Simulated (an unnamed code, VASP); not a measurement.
# V: VASP beside the unnamed code, part 3 of 3

Wanted: the spread between two codes on one cell, functional and k mesh. The cell is taken from a series of runs on this material, whose earlier steps may have relaxed, scaled, displaced or heated it; both programs get it as it stands.

VASP 6.6.1 and the unnamed code.

So far: Starting point; the unnamed code: zone-centre phonons, PBE; VASP: zone-centre phonons, PBE.

### Step 3. VASP: zone-centre phonons, PBE (continued)

Level of this step: PBE, no spin polarisation; plane waves and PAW (V_sv) (VASP).

Numbers of over 12 decimals in the logs are rounded to 6 here.

From OUTCAR (step 3):

```text
ion  position               nearest neighbor table
   1  0.000  0.000  0.186-   2 2.47   2 2.47   2 2.47   2 2.47   3 2.85
   2  0.500  0.500  0.223-   1 2.47   1 2.47   1 2.47   1 2.47   3 2.60   3 2.60   3 2.60   3 2.60

  LATTYP: Found a simple tetragonal cell.
 ALAT       =     2.9637090564
 C/A-ratio  =    12.1064400713

 Subroutine GETGRP returns: Found 16 space group operations
 (whereof  8 operations were pure point group operations)

The static configuration has the point symmetry C_4v.
 The point group associated with its full space group is D_4h.

 Found     28 irreducible k-points:

   k-points           NKPTS =     28   k-points in BZ     NKDIM =     28   number of bands    NBANDS=     40

   dimension x,y,z NGX =    24 NGY =   24 NGZ =  270
   dimension x,y,z NGXF=    48 NGYF=   48 NGZF=  540

   ENCUT  =  500.0 eV  36.75 Ry    6.06 a.u.   5.40  5.40 65.42*2*pi/ulx,y,z

   NELECT =      65.0000    total number of electrons

 k-points in reciprocal lattice and weights: Automatic mesh
   0.00000000  0.00000000  0.00000000       0.007
   0.08333333  0.00000000  0.00000000       0.028
   0.16666667  0.00000000  0.00000000       0.028
   0.25000000  0.00000000  0.00000000       0.028
   0.33333333  0.00000000  0.00000000       0.028
   0.41666667  0.00000000  0.00000000       0.028
   0.50000000  0.00000000  0.00000000       0.014
   0.08333333  0.08333333  0.00000000       0.028
   0.16666667  0.08333333  0.00000000       0.056
[...]
0.50000000  0.41666667  0.00000000       0.028
   0.50000000  0.50000000  0.00000000       0.007

 dipolmoment           0.000000      0.000000      0.000003 electrons x Angstroem

 average (electrostatic) potential at core
       1 -81.1015       2 -80.5885       3 -80.8307       4 -80.5885       5 -81.1015

  Total        0.0477839      0.0477839      0.0344274      0.0000000      0.0000000      0.0000000
  in kB        0.2429231      0.2429231      0.1750216      0.0000000      0.0000000      0.0000000
  external PRESSURE =       0.2202892 kB  Pullay stress =       0.0000000 kB

  energy-cutoff  :      500.00
  volume of cell :      315.15
      direct lattice vectors                 reciprocal lattice vectors
     2.963709056  0.000000000  0.000000000     0.337415037  0.000000000  0.000000000
     0.000000000  2.963709056  0.000000000     0.000000000  0.337415037  0.000000000
     0.000000000  0.000000000 35.879966080     0.000000000  0.000000000  0.027870706

 POSITION                                       TOTAL-FORCE (eV/Angst)
 -----------------------------------------------------------------------------------
      0.00000      0.00000      6.67389         0.000000      0.000000     -0.028877
      1.48185      1.48185      7.98699        -0.000000     -0.000000      0.016978
      0.00000      0.00000      9.52000         0.000000     -0.000000     -0.000000
      1.48185      1.48185     11.05301         0.000000      0.000000     -0.016978
      0.00000      0.00000     12.36611         0.000000     -0.000000      0.028877
 -----------------------------------------------------------------------------------
    total drift:                                0.000000      0.000000      0.000932

 Eigenvectors and eigenvalues of the dynamical matrix
 ----------------------------------------------------

   1 f  =    8.893734 THz    55.880982 2PiTHz  296.663048 cm-1    36.781514 meV
             X         Y         Z           dx          dy          dz
      0.000000  0.000000  6.673889    -0.000000   -0.000000   -0.268477
      1.481855  1.481855  7.986987     0.000000    0.000000    0.438006
      0.000000  0.000000  9.520000    -0.000000   -0.000000   -0.687125
      1.481855  1.481855 11.053013     0.000000    0.000000    0.438006
      0.000000  0.000000 12.366111    -0.000000   -0.000000   -0.268477

   2 f  =    8.747397 THz    54.961513 2PiTHz  291.781742 cm-1    36.176309 meV
             X         Y         Z           dx          dy          dz
      0.000000  0.000000  6.673889    -0.000000   -0.000000   -0.372271
      1.481855  1.481855  7.986987     0.000000    0.000000    0.601177
      0.000000  0.000000  9.520000    -0.000000   -0.000000   -0.000000
      1.481855  1.481855 11.053013     0.000000    0.000000   -0.601177
      0.000000  0.000000 12.366111    -0.000000   -0.000000    0.372271

   3 f  =    8.722185 THz    54.803105 2PiTHz  290.940776 cm-1    36.072043 meV
             X         Y         Z           dx          dy          dz
      0.000000  0.000000  6.673889     0.048828    0.163994   -0.000000
      1.481855  1.481855  7.986987    -0.143261   -0.481155    0.000000
      0.000000  0.000000  9.520000     0.188724    0.633845   -0.000000
      1.481855  1.481855 11.053013    -0.143261   -0.481155   -0.000000
      0.000000  0.000000 12.366111     0.048828    0.163994    0.000000

   4 f  =    8.722185 THz    54.803105 2PiTHz  290.940776 cm-1    36.072043 meV
             X         Y         Z           dx          dy          dz
      0.000000  0.000000  6.673889    -0.163994    0.048828   -0.000000
      1.481855  1.481855  7.986987     0.481155   -0.143261    0.000000
      0.000000  0.000000  9.520000    -0.633845    0.188724   -0.000000
      1.481855  1.481855 11.053013     0.481155   -0.143261   -0.000000
      0.000000  0.000000 12.366111    -0.163994    0.048828    0.000000

   5 f  =    7.769889 THz    48.819651 2PiTHz  259.175593 cm-1    32.133664 meV
             X         Y         Z           dx          dy          dz
      0.000000  0.000000  6.673889     0.000000   -0.000000   -0.603483
      1.481855  1.481855  7.986987    -0.000000    0.000000    0.036838
      0.000000  0.000000  9.520000     0.000000   -0.000000    0.518557
      1.481855  1.481855 11.053013     0.000000    0.000000    0.036838
      0.000000  0.000000 12.366111    -0.000000    0.000000   -0.603483

   6 f  =    6.524267 THz    40.993179 2PiTHz  217.626125 cm-1    26.982188 meV
             X         Y         Z           dx          dy          dz
      0.000000  0.000000  6.673889     0.022294   -0.315831   -0.000000
      1.481855  1.481855  7.986987    -0.044520    0.630691    0.000000
      0.000000  0.000000  9.520000     0.000000    0.000000   -0.000000
      1.481855  1.481855 11.053013     0.044520   -0.630691    0.000000
      0.000000  0.000000 12.366111    -0.022294    0.315831    0.000000

   7 f  =    6.524267 THz    40.993179 2PiTHz  217.626125 cm-1    26.982188 meV
             X         Y         Z           dx          dy          dz
      0.000000  0.000000  6.673889    -0.315831   -0.022294   -0.000000
      1.481855  1.481855  7.986987     0.630691    0.044520    0.000000
      0.000000  0.000000  9.520000     0.000000    0.000000   -0.000000
      1.481855  1.481855 11.053013    -0.630691   -0.044520   -0.000000
      0.000000  0.000000 12.366111     0.315831    0.022294   -0.000000

   8 f  =    4.451077 THz    27.966942 2PiTHz  148.471950 cm-1    18.408167 meV
             X         Y         Z           dx          dy          dz
      0.000000  0.000000  6.673889    -0.000000    0.000000   -0.601177
      1.481855  1.481855  7.986987     0.000000   -0.000000   -0.372271
      0.000000  0.000000  9.520000     0.000000   -0.000000   -0.000000
      1.481855  1.481855 11.053013    -0.000000    0.000000    0.372271
      0.000000  0.000000 12.366111    -0.000000    0.000000    0.601177

   9 f  =    3.328232 THz    20.911897 2PiTHz  111.017865 cm-1    13.764455 meV
             X         Y         Z           dx          dy          dz
      0.000000  0.000000  6.673889     0.111352   -0.507635   -0.000000
      1.481855  1.481855  7.986987    -0.047097    0.214707   -0.000000
      0.000000  0.000000  9.520000    -0.129123    0.588649    0.000000
      1.481855  1.481855 11.053013    -0.047097    0.214707    0.000000
      0.000000  0.000000 12.366111     0.111352   -0.507635    0.000000

  10 f  =    3.328232 THz    20.911897 2PiTHz  111.017865 cm-1    13.764455 meV
             X         Y         Z           dx          dy          dz
      0.000000  0.000000  6.673889     0.507635    0.111352   -0.000000
      1.481855  1.481855  7.986987    -0.214707   -0.047097    0.000000
      0.000000  0.000000  9.520000    -0.588649   -0.129123   -0.000000
      1.481855  1.481855 11.053013    -0.214707   -0.047097   -0.000000
      0.000000  0.000000 12.366111     0.507635    0.111352    0.000000

  11 f  =    1.722392 THz    10.822110 2PiTHz   57.452823 cm-1     7.123239 meV
             X         Y         Z           dx          dy          dz
      0.000000  0.000000  6.673889     0.312896    0.549409    0.000000
      1.481855  1.481855  7.986987     0.156689    0.275127    0.000000
      0.000000  0.000000  9.520000    -0.000000   -0.000000    0.000000
      1.481855  1.481855 11.053013    -0.156689   -0.275127    0.000000
      0.000000  0.000000 12.366111    -0.312896   -0.549409    0.000000

  12 f  =    1.722392 THz    10.822110 2PiTHz   57.452823 cm-1     7.123239 meV
             X         Y         Z           dx          dy          dz
      0.000000  0.000000  6.673889     0.549409   -0.312896    0.000000
      1.481855  1.481855  7.986987     0.275127   -0.156689   -0.000000
      0.000000  0.000000  9.520000     0.000000    0.000000   -0.000000
      1.481855  1.481855 11.053013    -0.275127    0.156689   -0.000000
      0.000000  0.000000 12.366111    -0.549409    0.312896   -0.000000

  13 f/i=    0.004679 THz     0.029396 2PiTHz    0.156060 cm-1     0.019349 meV
             X         Y         Z           dx          dy          dz
      0.000000  0.000000  6.673889     0.118688   -0.431906    0.000000
      1.481855  1.481855  7.986987     0.118398   -0.430849    0.000000
      0.000000  0.000000  9.520000     0.118337   -0.430627    0.000000
      1.481855  1.481855 11.053013     0.118398   -0.430849    0.000000
      0.000000  0.000000 12.366111     0.118688   -0.431906    0.000000

  14 f/i=    0.004679 THz     0.029396 2PiTHz    0.156060 cm-1     0.019349 meV
             X         Y         Z           dx          dy          dz
      0.000000  0.000000  6.673889    -0.431906   -0.118688   -0.000000
      1.481855  1.481855  7.986987    -0.430849   -0.118398   -0.000000
      0.000000  0.000000  9.520000    -0.430627   -0.118337    0.000000
      1.481855  1.481855 11.053013    -0.430849   -0.118398   -0.000000
      0.000000  0.000000 12.366111    -0.431906   -0.118688   -0.000000

  15 f/i=    2.682878 THz    16.857017 2PiTHz   89.491164 cm-1    11.095485 meV
             X         Y         Z           dx          dy          dz
      0.000000  0.000000  6.673889     0.000000   -0.000000   -0.252443
      1.481855  1.481855  7.986987     0.000000   -0.000000   -0.553890
      0.000000  0.000000  9.520000     0.000000   -0.000000   -0.508879
      1.481855  1.481855 11.053013     0.000000   -0.000000   -0.553890
      0.000000  0.000000 12.366111     0.000000   -0.000000   -0.252443

 ELASTIC MODULI CONTR FROM IONIC RELAXATION (kBar)
 Direction    XX          YY          ZZ          XY          YZ          ZX
 --------------------------------------------------------------------------------
 XX         -79.4586    -79.4586     -7.7910      0.0000     -0.0000      0.0000
 YY         -79.4586    -79.4586     -7.7910      0.0000     -0.0000      0.0000
 ZZ          -7.7910     -7.7910    -52.7852      0.0000      0.0000     -0.0000
 XY           0.0000      0.0000      0.0000      0.0000      0.0000      0.0000
 YZ          -0.0000     -0.0000      0.0000      0.0000   -236.0431     -0.0000
 ZX           0.0000      0.0000     -0.0000      0.0000     -0.0000     -4.4985
 --------------------------------------------------------------------------------

 vacuum level on the upper side and lower side of the slab         2.998         2.998
```

This run has no spin polarisation, so a moment on V, if there is one, isn't seen. Its electron count is odd, so without a moment it is a metal by construction. Energies printed during the response cycles are not total energies of the cell.

### Step 4. Differences

Known differences besides the potentials themselves: the unnamed code cuts the interaction across the vacuum, VASP repeats the sheet with a dipole correction (LDIPOL); VASP's run holds the zone centre alone; the cutoff is 420 eV in the unnamed code and 500 eV in VASP. Total energies have different zeros and are not compared.

The two programs side by side:

| quantity | unnamed code | VASP | difference |
| --- | --- | --- | --- |
| frequency 1 of the sorted lists (cm⁻¹) | 0.0 | -89.5 | +89.5 |

That frequency is where the two lists differ most. Here are all the zone-centre modes by rising frequency (cm⁻¹; imaginary ones negative). Three are rigid translations and should lie at zero:

| program | modes |
| --- | --- |
| unnamed code | 0.0, 0.0, 0.0, 53.3, 53.3, 106.2, 106.2, 148.7, 212.5, 212.5, 244.8, 288.7, 288.7, 290.1, 292.3 |
| VASP | -89.5, -0.2, -0.2, 57.5, 57.5, 111.0, 111.0, 148.5, 217.6, 217.6, 259.2, 290.9, 290.9, 291.8, 296.7 |

Not compared: the zone-centre modes one by one (VASP has an acoustic mode far from zero). Where the cell holds vacuum, a pressure given here is an average over it and none of the material.

### Step 5. Outcome

| Quantity | Value |
| --- | --- |
| difference in frequency 1 of the sorted lists (zone-centre phonons, PBE) | 89 cm⁻¹ |

The difference in frequency 1 of the sorted lists is 89 cm⁻¹ (zone-centre phonons, PBE). What causes the difference of the zone-centre phonons, PBE pair stays open here. How closely two codes agree says nothing of how well the functional describes the real material.

### Rerun: the dipole correction in a response run

The input of VASP's phonon run of V at PBE combines linear response (IBRION = 8) with the dipole correction (LDIPOL). VASP doesn't warn of that, but in this version the combination can spoil the modes that move atoms along the normal. The modes show it: a free slab can be moved in any direction at no cost, so three of them must be zero, yet only two lie within 10 cm⁻¹ of zero.

The rerun leaves the dipole correction out. Changes to INCAR:

```diff
-LDIPOL = .TRUE.
-IDIPOL = 3
-DIPOL = 0.5 0.5 0.265
-LVHAR = .TRUE.
-KPAR = 2
+KPAR = 8
```

KPAR shares the k points among the ranks. The runs side by side:

| run | LDIPOL |
| --- | --- |
| first run | on |
| rerun | off |
| finite displacements | on |

The modes in cm⁻¹, with imaginary ones negative and each column sorted, so that a row need not be the same vibration throughout:

| no. | first run | rerun | finite displacements | unnamed code, unchanged |
| --- | --- | --- | --- | --- |
| 1 | -89.5 | -0.1 | -0.1 | 0.0 |
| 2 | -0.2 | -0.1 | -0.1 | 0.0 |
| 3 | -0.2 | -0.1 | 0.0 | 0.0 |
| 4 | 57.5 | 57.4 | 54.7 | 53.3 |
| 5 | 57.5 | 57.4 | 54.7 | 53.3 |
| 6 | 111.0 | 111.0 | 110.0 | 106.2 |
| 7 | 111.0 | 111.0 | 110.0 | 106.2 |
| 8 | 148.5 | 149.2 | 149.0 | 148.7 |
| 9 | 217.6 | 217.6 | 215.8 | 212.5 |
| 10 | 217.6 | 217.6 | 215.8 | 212.5 |
| 11 | 259.2 | 246.8 | 246.4 | 244.8 |
| 12 | 290.9 | 290.9 | 290.5 | 288.7 |
| 13 | 290.9 | 290.9 | 290.5 | 288.7 |
| 14 | 291.8 | 291.7 | 291.4 | 290.1 |
| 15 | 296.7 | 293.6 | 293.6 | 292.3 |

Finite displacements (IBRION = 6) are an independent check, and do work with the dipole correction. Row by row, the rerun and that check differ by at most 2.7 cm⁻¹. The first run was on 2 MPI ranks of Intel Xeon Platinum 8488C (Sapphire Rapids), shared host. The new runs used another build of VASP 6.6.1, on 8 MPI ranks of AMD EPYC (Zen 4) in a virtual machine, shared host.

Row by row, the first run and the rerun differ most at no. 1 (-89.5 against -0.1 cm⁻¹) and no. 11 (259.2 against 246.8 cm⁻¹). Row by row, the rerun and the unnamed code differ most at no. 9 (217.6 against 212.5 cm⁻¹) and no. 10 (217.6 against 212.5 cm⁻¹). The new values replace the first ones. The other numbers above are still those of the first settings.

[Lines on the potential files, build, host, timing and source positions are cut from VASP's logs without a mark.]

[Logs are printed without paths, hosts, clocks, repeated set-up lines and the standing remarks that a program may print on its own settings, such as how far it seeks lower states.]

[Hosts, paths, dates, database ids (printed as entryN), source tags and the programs' standing remarks are cut or masked in the printed files.]

[VASP runs that did not converge can be left out without a line of their own.]
